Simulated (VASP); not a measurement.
# BaSr in VASP: notebook

The runs below take BaSr through single point, with PBEsol.

Program: VASP 6.6.1. These are calculated values, not measurements. Logs are shortened: lines on timing, memory, paths and dates and some standing lists are left out, and cuts for length are marked.

**1. The cell of the first run**

The cell holds a slab with vacuum, 4 atoms: a = 4.278 Å, b = 6.921 Å, c = 12.096 Å, α = 90.00°, β = 90.00°, γ = 90.00°.

**2. Single point, PBEsol**

INCAR

```
  PREC = Accurate
  ENCUT = 520
  EDIFF = 1E-6
  ISMEAR = 1
  SIGMA = 0.1
  LREAL = False
  LASPH = True
  NELM = 60
  ALGO = Normal
  ISIF = 2
  LWAVE = False
  LCHARG = False
  LDIPOL = True
  IDIPOL = 3
  DIPOL = 0.5 0.5 0.500
  GGA = PS
  NBANDS = 28
```

KPOINTS

```
regular mesh
0
Gamma
  4 3 1
```

POSCAR

```
BaSr
1.0
    4.2783540000      0.0000000000      0.0000000000
    0.0000000000      6.9208260000      0.0000000000
    0.0000000000      0.0000000000     12.0963522855
Ba Sr
2 2
Direct
    0.0000000000      0.0000000000      0.2480086500
    0.6876068858      0.0000000000      0.5839971167
    0.3438034429      0.5000000000      0.4160028833
    0.0314103287      0.5000000000      0.7519913500
```

Potentials or basis: VASP PAW PBE potentials, release 64 (Ba_sv, Sr_sv).

Started as:

```
$ cat potpaw_PBE.64/Ba_sv/POTCAR potpaw_PBE.64/Sr_sv/POTCAR > POTCAR
$ mpirun -np 1 vasp_std > vasp.out
```

OUTCAR:

```text
PREC = Accurate
   ENCUT = 520
   EDIFF = 1E-6
   ISMEAR = 1
   LREAL = False
   LASPH = True
   NELM = 60
   ISIF = 2
   GGA = PS

 ion  position               nearest neighbor table
   1  0.000  0.000  0.248-   3 4.27   3 4.27   2 4.28   3 4.90   3 4.90
   2  0.688  0.000  0.584-   4 4.27   4 4.27   3 4.27   3 4.27   1 4.28   4 4.90   4 4.90   3 4.90
                             3 4.90
   3  0.344  0.500  0.416-   1 4.27   1 4.27   2 4.27   2 4.27   4 4.28   1 4.90   1 4.90   2 4.90
                             2 4.90   4 5.02
   4  0.031  0.500  0.752-   2 4.27   2 4.27   3 4.28   2 4.90   2 4.90   3 5.02

  LATTYP: Found a simple orthorhombic cell.
 ALAT       =     4.2783540000
 B/A-ratio  =     1.6176375307
 C/A-ratio  =     2.8273378700

  Lattice vectors:

 A1 = (   4.2783540000,   0.0000000000,   0.0000000000)
 A2 = (   0.0000000000,   6.9208260000,   0.0000000000)
 A3 = (   0.0000000000,   0.0000000000,  12.0963522855)

Analysis of symmetry for initial positions (statically):
=====================================================================
 Subroutine PRICEL returns:
 Original cell was already a primitive cell.

 Routine SETGRP: Setting up the symmetry group for a
 simple orthorhombic supercell.

 Subroutine GETGRP returns: Found  2 space group operations
 (whereof  2 operations were pure point group operations)
 out of a pool of  8 trial point group operations.

The static configuration has the point symmetry C_1h.

Analysis of symmetry for dynamics (positions and initial velocities):
=====================================================================
 Subroutine PRICEL returns:
 Original cell was already a primitive cell.

 Routine SETGRP: Setting up the symmetry group for a
 simple orthorhombic supercell.

 Subroutine GETGRP returns: Found  2 space group operations
 (whereof  2 operations were pure point group operations)
 out of a pool of  8 trial point group operations.

The dynamic configuration has the point symmetry C_1h.

 Subroutine INISYM returns: Found  2 space group operations
 (whereof  2 operations are pure point group operations),
 and found     1 'primitive' translations

----------------------------------------------------------------------------------------

                                     Primitive cell

  volume of cell :     358.1699

  direct lattice vectors                    reciprocal lattice vectors
     4.278354000  0.000000000  0.000000000     0.233734749  0.000000000  0.000000000
     0.000000000  6.920826000  0.000000000     0.000000000  0.144491423  0.000000000
[... 80 lines left out ...]
   PSTRESS=    0.0 pullay stress
   NELECT =      40.0000    total number of electrons
   NUPDOWN=      -1.0000    fix difference up-down
   EMIN   =  10.00;   EMAX   =-10.00  energy-range for DOS
   EFERMI =   0.00;   METHOD = LEGACY
   ISMEAR =     1;   SIGMA  =   0.10  broadening in eV -4-tet -1-fermi 0-gaus
   EFERMI_NEDOS =   21; number of points for ismear=-14 and -15
   IALGO  =     38    algorithm
   IMIX   =      4    mixing-type and parameters
     AMIX     =   0.40;   BMIX     =  1.00
     AMIX_MAG =   1.60;   BMIX_MAG =  1.00
  volume/ion in A,a.u.               =      89.54       604.26
  Fermi-wavevector in a.u.,A,eV,Ry     =   0.788373  1.489809  8.456458  0.621532
  Thomas-Fermi vector in A             =   1.893302
   LORBIT       =      0    0 simple, 1 ext, 2 COOP (PROOUT), +10 PAW based schemes
   GGA     = PS    functional components
   LHFCALC =     F    Hartree Fock is set to
   AEXX    =    0.0000 exact exchange contribution
   IVDW    =     0    specifies the selected vdW correction
   LEPSILON=     F    determine dielectric tensor
   LRPA    =     F    only Hartree local field effects (RPA)
 non-spin polarized calculation
 Methfessel and Paxton  Order N= 1 SIGMA  =   0.10
  energy-cutoff  :      520.00
  volume of cell :      358.17
 maximum number of plane-waves:      9692
 NGX is ok and might be reduce to    32

 dipolmoment           0.000000      0.000000     -0.109844 electrons x Angstroem

 number of electron      39.9999997 magnetization

 dipolmoment           0.000000      0.000000      0.025312 electrons x Angstroem

 Free energy of the ion-electron system (eV)
  ---------------------------------------------------
  ext. energy  EPLUGINS =         0.00000000
  ---------------------------------------------------
  free energy    TOTEN  =        -6.43159022 eV

  energy without entropy =       -6.43621388  energy(sigma->0) =       -6.43313144

 E-fermi :   0.2849     XC(G=0):  -5.9870

 val. band max:        0.2194728229   @ k =   0.5000   0.0000   0.0000
 cond. band min:       0.2980470870   @ k =   0.2500   0.0000   0.0000
 fundamental gap:      0.0785742641
 Fermi energy:         0.2849447402

 k-point     1 :       0.0000    0.0000    0.0000
  band No.  band energies     occupation
      1     -37.0524      2.00000
      2     -36.4300      2.00000
      3     -29.2215      2.00000
      4     -28.7061      2.00000
      5     -19.0369      2.00000
      6     -19.0341      2.00000
[... 175 lines left out ...]
     27       1.5328     -0.00000
     28       1.5706     -0.00000

------------------------ aborting loop because EDIFF is reached ----------------------------------------

 vacuum level on the upper side and lower side of the slab       (xc-potential included)        -3.042        -3.193

  FORCE on cell =-STRESS in cart. coord.  units (eV):
  Direction    XX          YY          ZZ          XY          YZ          ZX
  --------------------------------------------------------------------------------------
  -------------------------------------------------------------------------------------
  Total       -0.9167963     -2.4616045     -1.8134658      0.0000000      0.0000000      0.2647799
  in kB       -4.1010432    -11.0113304     -8.1120550      0.0000000      0.0000000      1.1844222
  external PRESSURE =      -7.7414762 kB  Pullay stress =       0.0000000 kB

 VOLUME and BASIS-vectors are now :
 -----------------------------------------------------------------------------
  energy-cutoff  :      520.00
  volume of cell :      358.17
      direct lattice vectors                 reciprocal lattice vectors
     4.278354000  0.000000000  0.000000000     0.233734749  0.000000000  0.000000000
     0.000000000  6.920826000  0.000000000     0.000000000  0.144491423  0.000000000
     0.000000000  0.000000000 12.096352286     0.000000000  0.000000000  0.082669550

 POSITION                                       TOTAL-FORCE (eV/Angst)
 -----------------------------------------------------------------------------------
      0.00000      0.00000      3.00000        -0.096719      0.000000     -0.034074
      2.94183      0.00000      7.06423        -0.139938      0.000000     -0.065402
      1.47091      3.46041      5.03212         0.107164      0.000000      0.174979
      0.13438      3.46041      9.09635         0.129493      0.000000     -0.075503
 -----------------------------------------------------------------------------------
    total drift:                                0.000268      0.000000      0.020369

  FREE ENERGIE OF THE ION-ELECTRON SYSTEM (eV)
  ---------------------------------------------------
  free  energy   TOTEN  =        -6.4315902187 eV

  energy  without entropy=       -6.4362138787  energy(sigma->0) =       -6.43313144

 vacuum level on the upper side and lower side of the slab         0.012        -0.145
```

stdout:

```text
POSCAR found type information on POSCAR BaSr
 POSCAR found :  2 types and       4 ions
 scaLAPACK will be used
 -----------------------------------------------------------------------------
[... 41 lines left out ...]
|     workfunction is not accurate as there is no field free region in        |
|     your cell. Please consider either increasing the size of your cell      |
|     along the dipole correction (vacuum dimension) or perhaps               |
|     increasing the precision of your calculation.                           |
|                                                                             |
 -----------------------------------------------------------------------------
```

Wall time 100 s (1 thread of Intel Xeon Platinum 8375C at 2.90GHz (Ice Lake), shared host); peak memory 0.41 GiB.

What came out:

```yaml
Free_energy: -6.4316 eV
Largest_force: 0.205 eV/Å
Band_gap_on_the_k_mesh: zero (bands 20 and 21 overlap by 0.08 eV)
```

Forces on the atoms (eV/Å):
```
Ba  -0.097  0.000 -0.034
Ba  -0.140  0.000 -0.065
Sr   0.107  0.000  0.175
Sr   0.129  0.000 -0.076
```

Caveat: the k points lie up to 0.37 Å⁻¹ apart; the PAW data sets were made with another functional, which shifts forces and pressure a little; spin-orbit coupling is left out, which moves the levels of the heavy elements.

**3. Single point, PBEsol**

This run uses another cell than the first one.

INCAR

```
PREC = Accurate
ENCUT = 520
EDIFF = 1E-6
ISMEAR = 1
SIGMA = 0.1
LREAL = F
LASPH = T
NELM = 100
ALGO = Normal
ISIF = 2
LWAVE = F
LCHARG = F
LDIPOL = T
IDIPOL = 3
DIPOL = 0.5 0.5 0.500
GGA = PS
NBANDS = 28
```

KPOINTS is that of step 2.

POSCAR

```
BaSr
1.0
    4.2783540000      0.0000000000      0.0000000000
    0.0000000000      6.9208260000      0.0000000000
    0.0000000000      0.0000000000     14.0963522855
Ba Sr
2 2
Direct
    0.0000000000      0.0000000000      0.2837613532
    0.6876068858      0.0000000000      0.5720795489
    0.3438034429      0.5000000000      0.4279204511
    0.0314103287      0.5000000000      0.7162386468
```

Potentials or basis: VASP PAW PBE potentials, release 64 (Ba_sv, Sr_sv).

Started as:

```
$ cat potpaw_PBE.64/Ba_sv/POTCAR potpaw_PBE.64/Sr_sv/POTCAR > POTCAR
$ mpirun -np 1 vasp_std > vasp.out
```

OUTCAR:

```text
PREC = Accurate
   ENCUT = 520
   EDIFF = 1E-6
   ISMEAR = 1
   LREAL = F
   LASPH = T
   NELM = 100
   ISIF = 2
   GGA = PS

 ion  position               nearest neighbor table
   1  0.000  0.000  0.284-   3 4.27   3 4.27   2 4.28   3 4.90   3 4.90
   2  0.688  0.000  0.572-   3 4.27   3 4.27   4 4.27   4 4.27   1 4.28   3 4.90   3 4.90   4 4.90
                             4 4.90
   3  0.344  0.500  0.428-   2 4.27   2 4.27   1 4.27   1 4.27   4 4.28   2 4.90   2 4.90   1 4.90
                             1 4.90   4 5.02
   4  0.031  0.500  0.716-   2 4.27   2 4.27   3 4.28   2 4.90   2 4.90   3 5.02

  LATTYP: Found a simple orthorhombic cell.
 ALAT       =     4.2783540000
 B/A-ratio  =     1.6176375307
 C/A-ratio  =     3.2948073688

  Lattice vectors:

 A1 = (   4.2783540000,   0.0000000000,   0.0000000000)
 A2 = (   0.0000000000,   6.9208260000,   0.0000000000)
 A3 = (   0.0000000000,   0.0000000000,  14.0963522855)

Analysis of symmetry for initial positions (statically):
=====================================================================
 Subroutine PRICEL returns:
 Original cell was already a primitive cell.

 Routine SETGRP: Setting up the symmetry group for a
 simple orthorhombic supercell.

 Subroutine GETGRP returns: Found  2 space group operations
 (whereof  2 operations were pure point group operations)
 out of a pool of  8 trial point group operations.

The static configuration has the point symmetry C_1h.

Analysis of symmetry for dynamics (positions and initial velocities):
=====================================================================
 Subroutine PRICEL returns:
 Original cell was already a primitive cell.

 Routine SETGRP: Setting up the symmetry group for a
 simple orthorhombic supercell.

 Subroutine GETGRP returns: Found  2 space group operations
 (whereof  2 operations were pure point group operations)
 out of a pool of  8 trial point group operations.

The dynamic configuration has the point symmetry C_1h.

 Subroutine INISYM returns: Found  2 space group operations
 (whereof  2 operations are pure point group operations),
 and found     1 'primitive' translations

----------------------------------------------------------------------------------------

                                     Primitive cell

  volume of cell :     417.3894

  direct lattice vectors                    reciprocal lattice vectors
     4.278354000  0.000000000  0.000000000     0.233734749  0.000000000  0.000000000
     0.000000000  6.920826000  0.000000000     0.000000000  0.144491423  0.000000000
     0.000000000  0.000000000 14.096352286     0.000000000  0.000000000  0.070940338

  length of vectors
     4.278354000  6.920826000 14.096352286     0.233734749  0.144491423  0.070940338

  position of ions in fractional coordinates (direct lattice)
     0.000000000  0.000000000  0.283761353
     0.687606886  0.000000000  0.572079549
     0.343803443  0.500000000  0.427920451
     0.031410329  0.500000000  0.716238647

  ion indices of the primitive-cell ions
   primitive index   ion index
                 1           1
                 2           2
                 3           3
                 4           4

[... 33 lines left out ...]
  0.500000  0.333333  0.000000      2.000000
   k-points           NKPTS =      6   k-points in BZ     NKDIM =      6   number of bands    NBANDS=     28
   number of dos      NEDOS =    301   number of ions     NIONS =      4
   total plane-waves  NPLWV = 186624
   dimension x,y,z NGX =    32 NGY =   54 NGZ =  108
   dimension x,y,z NGXF=    64 NGYF=  108 NGZF=  216
   ions per type =               2   2
   NGX,Y,Z   is equivalent  to a cutoff of  12.43, 12.97, 12.74 a.u.
   NGXF,Y,Z  is equivalent  to a cutoff of  24.87, 25.94, 25.47 a.u.
 SYSTEM =  unknown system
   PREC   = accura    normal or accurate (medium, high low for compatibility)
   ISTART =      0    job   : 0-new  1-cont  2-samecut
   ICHARG =      2    charge: 1-file 2-atom 10-const
   ISPIN  =      1    spin polarized calculation?
   LNONCOLLINEAR =      F non collinear calculations
   LSORBIT =      F    spin-orbit coupling
   LASPH  =      T    aspherical Exc in radial PAW
   ENCUT  =  520.0 eV  38.22 Ry    6.18 a.u.   7.95 12.87 26.21*2*pi/ulx,y,z
   NELM   =    100;   NELMIN=  2; NELMDL= -5     # of ELM steps
   EDIFF  = 0.1E-05   stopping-criterion for ELM
   LREAL  =      F    real-space projection
   EDIFFG = 0.1E-04   stopping-criterion for IOM
   NSW    =      0    number of steps for IOM
   IBRION =     -1    ionic relax: 0-MD 1-quasi-New 2-CG
   NFREE  =      0    steps in history (QN), initial steepest desc. (CG)
   ISIF   =      2    stress and relaxation
   ISYM   =      2    0-nonsym 1-usesym 2-fastsym
   POTIM  = 0.5000    time-step for ionic-motion
   TEBEG  =    0.0;   TEEND  =   0.0 temperature during run
   PSTRESS=    0.0 pullay stress
   NELECT =      40.0000    total number of electrons
   NUPDOWN=      -1.0000    fix difference up-down
   EMIN   =  10.00;   EMAX   =-10.00  energy-range for DOS
   EFERMI =   0.00;   METHOD = LEGACY
   ISMEAR =     1;   SIGMA  =   0.10  broadening in eV -4-tet -1-fermi 0-gaus
   EFERMI_NEDOS =   21; number of points for ismear=-14 and -15
   IALGO  =     38    algorithm
   IMIX   =      4    mixing-type and parameters
     AMIX     =   0.40;   BMIX     =  1.00
     AMIX_MAG =   1.60;   BMIX_MAG =  1.00
  volume/ion in A,a.u.               =     104.35       704.17
  Fermi-wavevector in a.u.,A,eV,Ry     =   0.749171  1.415728  7.636370  0.561257
  Thomas-Fermi vector in A             =   1.845629
   LORBIT       =      0    0 simple, 1 ext, 2 COOP (PROOUT), +10 PAW based schemes
   GGA     = PS    functional components
   LHFCALC =     F    Hartree Fock is set to
   AEXX    =    0.0000 exact exchange contribution
   IVDW    =     0    specifies the selected vdW correction
   LEPSILON=     F    determine dielectric tensor
   LRPA    =     F    only Hartree local field effects (RPA)
 non-spin polarized calculation
 Methfessel and Paxton  Order N= 1 SIGMA  =   0.10
  energy-cutoff  :      520.00
  volume of cell :      417.39
 maximum number of plane-waves:     11276
 NGX is ok and might be reduce to    32

 dipolmoment           0.000000      0.000000     -0.084354 electrons x Angstroem

 number of electron      39.9999997 magnetization

 dipolmoment           0.000000      0.000000      0.020597 electrons x Angstroem

 Free energy of the ion-electron system (eV)
  ---------------------------------------------------
  ext. energy  EPLUGINS =         0.00000000
  ---------------------------------------------------
  free energy    TOTEN  =        -6.31191616 eV

  energy without entropy =       -6.32074656  energy(sigma->0) =       -6.31485963

 E-fermi :  -0.0269     XC(G=0):  -5.3041

 val. band max:       -0.0325493031   @ k =   0.2500   0.0000   0.0000
 cond. band min:       0.0390740874   @ k =   0.5000   0.3333   0.0000
 fundamental gap:      0.0716233905
 Fermi energy:        -0.0269122005

 k-point     1 :       0.0000    0.0000    0.0000
  band No.  band energies     occupation
      1     -37.3833      2.00000
      2     -36.7540      2.00000
      3     -29.5397      2.00000
      4     -29.0149      2.00000
      5     -19.3842      2.00000
      6     -19.3659      2.00000
[... 175 lines left out ...]
     27       1.1128     -0.00000
     28       1.2621     -0.00000

------------------------ aborting loop because EDIFF is reached ----------------------------------------

 vacuum level on the upper side and lower side of the slab       (xc-potential included)        -1.654        -1.855

  FORCE on cell =-STRESS in cart. coord.  units (eV):
  Direction    XX          YY          ZZ          XY          YZ          ZX
  --------------------------------------------------------------------------------------
  -------------------------------------------------------------------------------------
  Total       -0.8101734     -2.2182055     -1.4605985      0.0000000      0.0000000      0.3178806
  in kB       -3.1099054     -8.5147316     -5.6066060      0.0000000      0.0000000      1.2202060
  external PRESSURE =      -5.7437477 kB  Pullay stress =       0.0000000 kB

 VOLUME and BASIS-vectors are now :
 -----------------------------------------------------------------------------
  energy-cutoff  :      520.00
  volume of cell :      417.39
      direct lattice vectors                 reciprocal lattice vectors
     4.278354000  0.000000000  0.000000000     0.233734749  0.000000000  0.000000000
     0.000000000  6.920826000  0.000000000     0.000000000  0.144491423  0.000000000
     0.000000000  0.000000000 14.096352286     0.000000000  0.000000000  0.070940338

 POSITION                                       TOTAL-FORCE (eV/Angst)
 -----------------------------------------------------------------------------------
      0.00000      0.00000      4.00000        -0.079279      0.000000      0.079469
      2.94183      0.00000      8.06423        -0.158674      0.000000     -0.085991
      1.47091      3.46041      6.03212         0.111865      0.000000      0.206658
      0.13438      3.46041     10.09635         0.126088      0.000000     -0.200137
 -----------------------------------------------------------------------------------
    total drift:                                0.000004      0.000000      0.002708

  FREE ENERGIE OF THE ION-ELECTRON SYSTEM (eV)
  ---------------------------------------------------
  free  energy   TOTEN  =        -6.3119161586 eV

  energy  without entropy=       -6.3207465620  energy(sigma->0) =       -6.31485963

 vacuum level on the upper side and lower side of the slab         0.879         0.673
```

OSZICAR:

```text
N       E                     dE             d eps       ncg     rms          rms(c)
DAV:   1     0.327738524428E+03    0.32774E+03   -0.15962E+04   360   0.109E+03
DAV:   2     0.291857276903E+02   -0.29855E+03   -0.29407E+03   484   0.254E+02
DAV:   3    -0.551479817851E+01   -0.34701E+02   -0.34281E+02   520   0.751E+01
[... 13 lines left out ...]
DAV:  17    -0.631188578038E+01   -0.53348E-04   -0.76155E-05   368   0.140E-02    0.739E-03
DAV:  18    -0.631191175931E+01   -0.25979E-04   -0.55579E-05   272   0.116E-02    0.259E-03
DAV:  19    -0.631191439428E+01   -0.26350E-05   -0.63342E-06   356   0.406E-03    0.214E-03
DAV:  20    -0.631191566896E+01   -0.12747E-05   -0.14971E-06   280   0.250E-03    0.115E-03
DAV:  21    -0.631191615858E+01   -0.48962E-06   -0.13624E-06   284   0.188E-03
   1 F= -.63119162E+01 E0= -.63148596E+01  d E =0.883040E-02
```

Wall time 2.3 min (1 thread of Intel Xeon Platinum 8375C at 2.90GHz (Ice Lake), shared host); peak memory 0.44 GiB.

What came out:

```yaml
Free_energy: -6.3119 eV
Largest_force: 0.237 eV/Å
Band_gap_on_the_k_mesh: zero (bands 20 and 21 overlap by 0.10 eV)
```

Forces on the atoms (eV/Å):
```
Ba  -0.079  0.000  0.079
Ba  -0.159  0.000 -0.086
Sr   0.112  0.000  0.207
Sr   0.126  0.000 -0.200
```

Caveat: the k points lie up to 0.37 Å⁻¹ apart; the PAW data sets were made with another functional, which shifts forces and pressure a little; spin-orbit coupling is left out, which moves the levels of the heavy elements.

The gap in the log of VASP goes by the Fermi energy; the results here count the filled bands.

A second look at the settings:

The output of the VASP runs behind these results holds a warning:

```
The minimum charge density times volume of the cell along the axis
of the dipole correction is larger 1E-1, which could mean that your
workfunction is not accurate as there is no field free region in
your cell. Please consider either increasing the size of your cell
along the dipole correction (vacuum dimension) or perhaps
increasing the precision of your calculation.
```

The vacuum is too thin. The density hasn't died away where the dipole correction puts its step in the potential, so the correction isn't reliable.

Each run in the table below was done again with the change shown and all else as before. The warning no longer appears.

| run | change | quantity | first run | second run |
| --- | --- | --- | --- | --- |
| BaSr, PBEsol, 4×3×1 mesh, input cell of 89.54 Å³ per atom | 8 Å more vacuum | energy per atom, σ → 0 (eV) | -1.6083 | -1.5723 |
| BaSr, PBEsol, 4×3×1 mesh, input cell of 104.35 Å³ per atom | 8 Å more vacuum | energy per atom, σ → 0 (eV) | -1.5787 | -1.5723 |

As far as this setting goes, the second runs' values are the better ones. The other settings are as before, and weren't tested. What the text above works out from the first values needs another look.

All runs used VASP 6.6.1, the later ones in a build with local bug fixes that don't change this comparison. The second runs took 109 s to 166 s each on one core of an Intel Xeon, on a shared host.
